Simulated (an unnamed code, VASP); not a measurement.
# Zn3SbN3 in two plane-wave programs, part 2 of 2

One calculation is typed for both programs; each brings its own data sets. How far apart do they land? The cell is taken from a series of runs on this material, whose earlier steps may have relaxed, scaled, displaced or heated it; both programs get it as it stands.

VASP 6.6.1 and the unnamed code.

So far: The starting structure; VASP: G0W0 gap, PBE, DFT+U.

### 3. The unnamed code: G0W0 gap, PBE, DFT+U

Level of this step: the unnamed code beside VASP: G0W0 on Kohn-Sham DFT, plane waves, PBE, DFT+U (unnamed code).

The unnamed code runs on its PAW soft_1 files.

The same cell, functional and mesh now go to the unnamed code, which takes its cutoff from its data sets.

input.yaml reads:

```yaml
crystal:
  lattice:
    - [3.3938895471, -3.283248115, 0.0]
    - [3.3938895471, 3.283248115, 0.0]
    - [-3.2155964401, 0.0, 4.5561292986]
  atoms:
    - { symbol: Zn, position: [0.64265811, 0.64265811, 0.11808447] }
    - { symbol: Zn, position: [0.75601403, 0.31486041, 0.51982585] }
    - { symbol: Zn, position: [0.31486041, 0.75601403, 0.51982585] }
    - { symbol: Sb, position: [0.06050886, 0.06050886, 0.00241463] }
    - { symbol: "N", position: [0.41103526, 0.94206134, 0.29988336] }
    - { symbol: "N", position: [0.94206134, 0.41103526, 0.29988336] }
    - { symbol: "N", position: [0.698722, 0.698722, 0.81219049] }
kpoints:
  mp_grid: { grid: [4, 4, 4] }
hamiltonian:
  xc: pbe
  hubbard:
    projectors: ortho-atomic
    sites: [{ species: Zn, l: d, u_eff: 8.0 }]
  pseudopotentials: { kind: paw, paw: { folder: soft_1 } }
scf:
  occupations: { method: fixed }
gw:
  n_empty_bands: 423
  ecut_chi: 150.0
  qp_bands: [v2, c2]
  qp_kpoints: band_edges
  screening: { model: contour_deformation }
```

The run is started by

```sh
$ dft run input.yaml --threads 2 --pin off --max-ram 92160MiB --backend cuda --events-out ev --progress --plain --runs-dir out --devices 1 --max-vram 13GiB
```

Numbers of over 12 decimals in the logs are rounded to 6 here.

The program printed:

```text
GPUs: using 1 of 1 available (devices: 1).
Engine: dft, x86_64-unknown-linux-gnu
Pseudopotentials: kind: paw
Pseudopotential: Zn, paw, valence charge 12, recommended cutoff 420 eV (normal), soft_1/Zn.paw
Pseudopotential: Sb, paw, valence charge 15, recommended cutoff 420 eV (normal), soft_1/Sb.paw
Pseudopotential: N, paw, valence charge 5, recommended cutoff 420 eV (normal), soft_1/N.paw
Functional definition: PBE
  parameter kappa = 0.804
  parameter beta = 0.066725
  exchange = pbe_x(kappa = kappa, mu = beta*pi^2/3)
  correlation = pbe_c(beta = beta)
device memory: the entry about to start is reckoned to put 1.4 GiB on a device that reports 59.0 GiB free (of which the cap on the GPU budget leaves the run 13.0 GiB)
GPU FFT provider: cuFFT
GPU libraries: cuBLAS 13.8.2, cuFFT 12.4.0, cuSOLVER 12.3.4
Crystal: 7 atoms, lattice volume = 101.538 Å³
Basis set: ecut = 420 eV, 1987 PW (Γ)
Bands: 40, of which v1, the nominal top of the filled ones, is band 33 counted from 1 (32 counted from 0)
Symmetry: 2 space group operations
Space group: Cm (ITA 8), of the structure as read, at distance tolerance 4.7e-5 Å
k-points: 24 of 64 (time reversal used)
Non-local potential: Zn, projectors of the file, l = 0: 2, l = 1: 2, l = 2: 3, l = 3: 1
Non-local potential: Sb, projectors of the file, l = 0: 2, l = 1: 2, l = 2: 2, l = 3: 1
Non-local potential: N, projectors of the file, l = 0: 2, l = 1: 2, l = 2: 1
PAW form: soft (Blöchl's): semilocal exchange-correlation on the pseudo side does not see the compensation charge
PAW one-centre angular grid: Zn, 590 points (default); XC on 64 Gauss nodes
PAW one-centre angular grid: Sb, 590 points (default); XC on 64 Gauss nodes
PAW one-centre angular grid: N, 110 points (default); XC on 64 Gauss nodes
Initial density: superposition of atomic densities (chi_scale 0.1, normalization cell, long waves of neutral atoms under a Hubbard term (reshape's long-wave potential 0.03 eV rms, cloud 2.10 Å wide))
Initial wavefunctions: pseudopotential atomic-orbital guess
GPU buffer pool allocated for 40960 grid points (all kernels)
GPU transforms: local potential and band sums: pruned to the plane-wave sphere, on 32×32×40
Functional: x = pbe(κ = 0.804, μ = 0.219515), c = pbe(β = 0.066725)
SCF iter   1: F=—  HF=-17594.378078 eV  |F-HF|=—  |Δ(HF+E_count)|=         —  Δρ=7.94e-2  dr2=7.74e0  ethr=3.10e-3  ⟨swp⟩=4.9  Hψ=3804  notcnv=0  defer=117
preconditioner: auto → Resta (q_TF=auto, 2.539 Å⁻¹)  ε∞=4.4  [insulator: Δε(μ)=2.261 eV  Ē_g=16.331 eV  n_scr=30 (ndim 8)  ℏωp=29.9 eV  f_vac=0.006  ε∞_Penn≈4.4]
SCF iter   2: F=—  HF=-17592.502845 eV  |F-HF|=—  |Δ(HF+E_count)|=    1.88e0  Δρ=3.03e-2  dr2=5.54e-1  ethr=3.10e-3  ⟨swp⟩=3.0  Hψ=1967  notcnv=0  defer=120
SCF iter   3: F=—  HF=-17592.397232 eV  |F-HF|=—  |Δ(HF+E_count)|=   1.06e-1  Δρ=1.53e-2  dr2=1.93e-1  ethr=8.39e-4  ⟨swp⟩=3.0  Hψ=1582  notcnv=0  defer=120
SCF iter   4: F=—  HF=-17592.377983 eV  |F-HF|=—  |Δ(HF+E_count)|=   1.92e-2  Δρ=4.59e-3  dr2=1.25e-2  ethr=2.92e-4  ⟨swp⟩=2.6  Hψ=1525  notcnv=0  defer=120
SCF iter   5: F=—  HF=-17592.380456 eV  |F-HF|=—  |Δ(HF+E_count)|=   2.47e-3  Δρ=2.32e-3  dr2=3.80e-3  ethr=1.89e-5  ⟨swp⟩=2.1  Hψ=1809  notcnv=0  defer=120
SCF iter   6: F=—  HF=-17592.378883 eV  |F-HF|=—  |Δ(HF+E_count)|=   1.57e-3  Δρ=3.36e-4  dr2=1.16e-4  ethr=5.75e-6  ⟨swp⟩=2.0  Hψ=1571  notcnv=0  defer=120
SCF iter   7: F=—  HF=-17592.379053 eV  |F-HF|=—  |Δ(HF+E_count)|=   1.70e-4  Δρ=1.93e-4  dr2=4.56e-5  ethr=1.76e-7  ⟨swp⟩=2.0  Hψ=1592  notcnv=0  defer=120
SCF iter   8: F=—  HF=-17592.379075 eV  |F-HF|=—  |Δ(HF+E_count)|=   2.22e-5  Δρ=1.94e-4  dr2=4.43e-5  ethr=6.91e-8  ⟨swp⟩=2.0  Hψ=1560  notcnv=0  defer=72
SCF iter   9: F=—  HF=-17592.379069 eV  |F-HF|=—  |Δ(HF+E_count)|=   6.44e-6  Δρ=2.66e-5  dr2=7.27e-7  ethr=6.71e-8  ⟨swp⟩=2.7  Hψ=1550  notcnv=0  defer=73
SCF iter  10: F=—  HF=-17592.379070 eV  |F-HF|=—  |Δ(HF+E_count)|=   6.86e-7  Δρ=1.13e-5  dr2=1.50e-7  ethr=1.52e-10  ⟨swp⟩=10.4  Hψ=4382  notcnv=0
SCF iter  11: F=-17592.379070 eV  HF=-17592.379070 eV  |F-HF|=5.98e-9  |Δ(HF+E_count)|=   1.27e-7  Δρ=3.45e-6  dr2=1.61e-8  ethr=1.52e-10  ⟨swp⟩=3.5  Hψ=2352  notcnv=0
SCF 1 converged in 11 iterations: F = -17592.379070 eV  dr2 = 1.61e-8
  greatest PAW one-centre occupation: 0.996 electrons in one spin orbital (limit 2), on the Sb atom at site 3 (counted from 0), in its partial waves of l = 2
device memory: the entry about to start is reckoned to put 1.4 GiB (of the 1.6 GiB reckoned in all, the device holds 0.2 GiB already) on a device that reports 58.1 GiB free (of which the cap on the GPU budget leaves the run 12.9 GiB)
NSCF: frozen V_eff on 24 k-points, pencils in batches of 32, up to order 160
[...]
k-point 1: bands = [... 29 lower, 6.3774, 7.1275, 7.4322, 8.1858, 9.9613, 11.9048, 12.1980, 13.1077, ... 3 higher]
  k-point 2: bands = [... 29 lower, 6.8738, 6.9483, 7.2561, 8.1304, 10.3617, 11.1948, 11.4675, 13.4613, ... 3 higher]
  k-point 23: bands = [... 29 lower, 7.1106, 7.3093, 7.7473, 8.2272, 11.7662, 12.5487, 13.1733, 13.3281, ... 3 higher]
Occupation matrices written to <dir>
--- G₀W₀: contour deformation, 7 samples at zero and on the imaginary axis and 2 off it, 64 q-points, 423 empty bands' worth ---
  eigenvalues of the whole cell's RPA ε∞ on this k-mesh (on a slab, of 1 + 4πα/V) = 6.8233, 7.6652, 7.6728; static W/v taken at q = 0 is 0.135621
  gw.qp_kpoints: band_edges: 19 of 24 stored k-points solved, in 1 pass; an edge of the gap read off the rows below is read off those points alone
    valence top: of the k-points left out ik 16 came nearest to being solved in a further pass, in band 33 (counted from 1, as in the quasiparticle table): it holds the edge there only if its correction is more favourable than any solved in that band by at least 0.477 eV; those differ by 0.132 eV
    conduction bottom: of the k-points left out ik 11 came nearest to being solved in a further pass, in band 34 (counted from 1, as in the quasiparticle table): it holds the edge there only if its correction is more favourable than any solved in that band by at least 0.864 eV; those differ by 0.246 eV
    ik  band        ε_KS         Σx   Σc(E_QP)       V_xc       Z   E_QP_lin       E_QP  E_QP is
     0    32      7.4430   -22.6306     3.2192   -18.9307  0.7319     6.9572     6.9624  root
     0    33      7.7442   -22.5508     2.9838   -19.1018  0.7394     7.2746     7.2790  root
     0    34     10.8443   -10.1372    -3.7148   -14.0574  0.7842    11.0503    11.0496  root
     0    35     11.7636   -12.4001    -3.6145   -16.3253  0.7658    12.0760    12.0742  root
     1    32      7.4322   -22.7595     3.2734   -19.0151  0.7302     6.9563     6.9613  root
     1    33      8.1858   -21.4815     2.4766   -18.5657  0.7451     7.7433     7.7467  root
     1    34      9.9613   -10.7425    -3.3500   -14.2802  0.7867    10.1494    10.1490  root
     1    35     11.9048   -10.0231    -4.0748   -14.3890  0.7665    12.1976    12.1959  root
     2    32      7.2561   -22.3777     3.3519   -18.5551  0.7255     6.7801     6.7854  root
     2    33      8.1304   -20.8970     2.2096   -18.2397  0.7481     7.6792     7.6827  root
     2    34     10.3617   -11.1672    -3.4093   -14.8456  0.7763    10.6317    10.6308  root
     2    35     11.1948    -9.7300    -3.8314   -13.7554  0.7815    11.3894    11.3888  root
     3    32      7.3278   -22.7820     3.3006   -18.9960  0.7295     6.8369     6.8425  root
     3    33      8.1327   -21.3527     2.5614   -18.3339  0.7449     7.6714     7.6753  root
     3    34     10.9209   -10.7425    -3.5728   -14.5560  0.7754    11.1624    11.1616  root
     3    35     11.7411   -10.1139    -3.9294   -14.3245  0.7698    12.0238    12.0223  root
     4    32      7.0616   -22.0010     3.2544   -18.2432  0.7267     6.5515     6.5582  root
     4    33      8.0236   -20.4644     2.3578   -17.6190  0.7471     7.5315     7.5359  root
     4    34     10.7435   -11.1620    -3.5634   -15.0022  0.7750    11.0215    11.0204  root
     4    35     11.2997   -10.2898    -3.7444   -14.2893  0.7742    11.5559    11.5549  root
     5    32      7.3424   -22.5020     3.3176   -18.7101  0.7284     6.8629     6.8682  root
     5    33      7.9919   -20.3043     2.1890   -17.6313  0.7477     7.5036     7.5079  root
     5    34     10.7648   -10.9506    -3.5529   -14.7889  0.7733    11.0514    11.0502  root
     5    35     11.3792   -10.6503    -3.6969   -14.6027  0.7707    11.6358    11.6347  root
[...]
22    32      7.8052   -23.4535     3.2997   -19.7264  0.7301     7.3740     7.3778  root
    22    33      7.8526   -21.4839     2.6710   -18.3132  0.7435     7.3480     7.3529  root
    22    34     11.4275   -10.2093    -4.0906   -14.6491  0.7760    11.7788    11.7768  root
    22    35     12.0746   -10.5922    -4.1174   -15.0990  0.7557    12.4675    12.4639  root
    23    32      7.7473   -23.9740     3.4277   -20.1023  0.7318     7.2993     7.3033  root
    23    33      8.2272   -23.6263     3.2383   -19.9906  0.7307     7.8268     7.8299  root
    23    34     11.7662    -8.9931    -4.0623   -13.3194  0.7709    12.0316    12.0303  root
    23    35     12.5487    -9.7400    -4.2786   -14.3464  0.7524    12.8794    12.8764  root
```

Run time: 1.7 min. Hardware: 1 × NVIDIA H100 80GB HBM3 (shared by up to 6 runs) with 2 threads of AMD EPYC 7R13 (Zen 3), shared host; peak memory 2.3 GiB.

### 4. Side by side

Known differences besides the potentials themselves: U acts on the PAW sphere in VASP and on atomic orbitals in the unnamed code, so only states and trends compare; fixed occupations in the unnamed code, narrow Gaussian smearing in VASP; the data sets hold 66 valence electrons in the unnamed code (on its PAW soft_1 files) and 90 in VASP; the cutoff is 420 eV in the unnamed code and 450 eV in VASP; the unnamed code integrates over frequency by contour deformation, VASP on a grid of NOMEGA points; the unnamed code's G0W0 levels solve the quasiparticle equation, VASP's are linearised. Total energies have different zeros and are not compared.

The two programs side by side:

| quantity | unnamed code | VASP | difference |
| --- | --- | --- | --- |
| G0W0 gap on the mesh (eV) | 2.21 | 2.49 | -0.28 |
| Kohn-Sham gap under it (eV) | 1.58 | 1.61 | -0.02 |

VASP's log warns that its frequency grid doesn't suit quasiparticle energies on this mesh.

### 5. Results

| Item | Value |
| --- | --- |
| difference in G0W0 gap on the mesh (G0W0 gap, PBE, DFT+U) | -0.28 eV |

What this shows: The difference in G0W0 gap on the mesh is -0.28 eV (G0W0 gap, PBE, DFT+U). The data sets hold unlike numbers of valence electrons (66 in the unnamed code and 90 in VASP), so part of the differences comes from the potentials. Part of the difference in the G0W0 gap can come from VASP's linearised levels. How closely two codes agree says nothing of how well the functional describes the real material.

### Going back to the frequency grid

The run discussed here is shown in an earlier part, not in this one.

The log of VASP's G0W0 run flags a fault:

```text
 -----------------------------------------------------------------------------
|                                                                             |
|           W    W    AA    RRRRR   N    N  II  N    N   GGGG   !!!           |
|           W    W   A  A   R    R  NN   N  II  NN   N  G    G  !!!           |
|           W    W  A    A  R    R  N N  N  II  N N  N  G       !!!           |
|           W WW W  AAAAAA  RRRRR   N  N N  II  N  N N  G  GGG   !            |
|           WW  WW  A    A  R   R   N   NN  II  N   NN  G    G                |
|           W    W  A    A  R    R  N    N  II  N    N   GGGG   !!!           |
|                                                                             |
|     Automatic setting of frequency mesh for GW failed. Frequency mesh       |
|     properly not suitable for determining QP energies. Consider             |
|     increasing number of kpoints.                                           |
|                                                                             |
 -----------------------------------------------------------------------------
```

The input set NOMEGA = 64 and nothing else about the grid, which reaches 293 eV with a spacing of 1.26 eV near 10 eV. Its first step, 1.33 eV, is too large beside a starting gap of 1.61 eV. The warning suggests more k points, but the grid itself can be refined on the same mesh. Unless CSHIFT is set, fewer frequencies also mean a wider broadening of the response, and a wide broadening shifts the quasiparticle levels.

The cure is more frequencies, with the end of the grid's dense part (OMEGAMAX) set by hand. CSHIFT is fixed as well, or the broadening would change with every grid. After a fresh ground state and empty bands, the GW step runs with these changes:

```diff
-NOMEGA = 64
+NOMEGA = 384
+MAXMEM = 1400
+OMEGAMAX = 30
+CSHIFT = 0.2
```

MAXMEM only caps each rank's memory. Started by `mpirun -np 32 vasp_std`, it gives these band edges in OUTCAR:

```text
 k-point   6 :      -0.2500    0.2500    0.0000
  band No.  KS-energies  QP-energies   sigma(KS)   V_xc(KS)     V^pw_x(r,r')   Z            occupation Imag(sigma)
    ...
     45       3.9580       3.6923     -17.9861     -17.6273     -20.6071       0.7406       2.0000       0.0361
    ...
 k-point   8 :       0.0000    0.0000    0.2500
  band No.  KS-energies  QP-energies   sigma(KS)   V_xc(KS)     V^pw_x(r,r')   Z            occupation Imag(sigma)
    ...
     46       5.5642       5.8410     -12.1404     -12.4939      -8.8326       0.7830       0.0000      -0.0365
```

One finer run alone wouldn't show convergence, so it is part of a series:

| run | NOMEGA | OMEGAMAX (eV) | CSHIFT (eV) | spacing near 10 eV (eV) | grid warning | gap (eV) |
| --- | --- | --- | --- | --- | --- | --- |
| first run | 64 | default | default | 1.26 | yes | 2.487 |
| the same again | 64 | default | default | 1.26 | yes | 2.487 |
| test | 192 | 30 | 0.4 | 0.30 | no | 2.165 |
| test | 192 | 30 | 0.2 | 0.30 | no | 2.148 |
| rerun | 384 | 30 | 0.2 | 0.15 | no | 2.149 |

Doubling the grid from 192 to 384 points moves the gap by 1 meV, and the warning is gone. Halving the broadening from 0.4 to 0.2 eV moves it by 17 meV. The rerun is thus converged in the frequency integration to about 0.02 eV. The first run was on 16 MPI ranks of AMD EPYC 7R43 (Zen 3), shared host. The new runs used another build of VASP 6.6.1, on 32 MPI ranks of AMD EPYC (Zen 4) in a virtual machine, shared host.

The quasiparticle gap on this mesh is 2.15 eV, not 2.49 eV: the first grid put it 0.34 eV (16 %) too high. The GW correction to the starting gap is +0.54 eV in place of +0.88 eV. Any other number that rests on VASP's first quasiparticle levels is still that of the coarse grid. The reruns keep the bands, response cutoff and k mesh of the first, so they say nothing about convergence in those.

Beside the unnamed code, whose run is unchanged:

| quantity (eV) | unnamed code | VASP, first | VASP, rerun | difference, first | difference, rerun |
| --- | --- | --- | --- | --- | --- |
| G0W0 gap | 2.21 | 2.49 | 2.15 | -0.28 | +0.06 |

The two programs' G0W0 gaps were 0.28 eV apart, and now are 0.06 eV apart. Most of the first difference came from VASP's frequency grid.

[Lines on the potential files, build, host, timing and source positions are cut from VASP's logs without a mark.]

[Logs are printed without paths, hosts, clocks, repeated set-up lines and the standing remarks that a program may print on its own settings, such as how far it seeks lower states.]

[Hosts, paths, dates, database ids (printed as entryN), source tags and the programs' standing remarks are cut or masked in the printed files.]
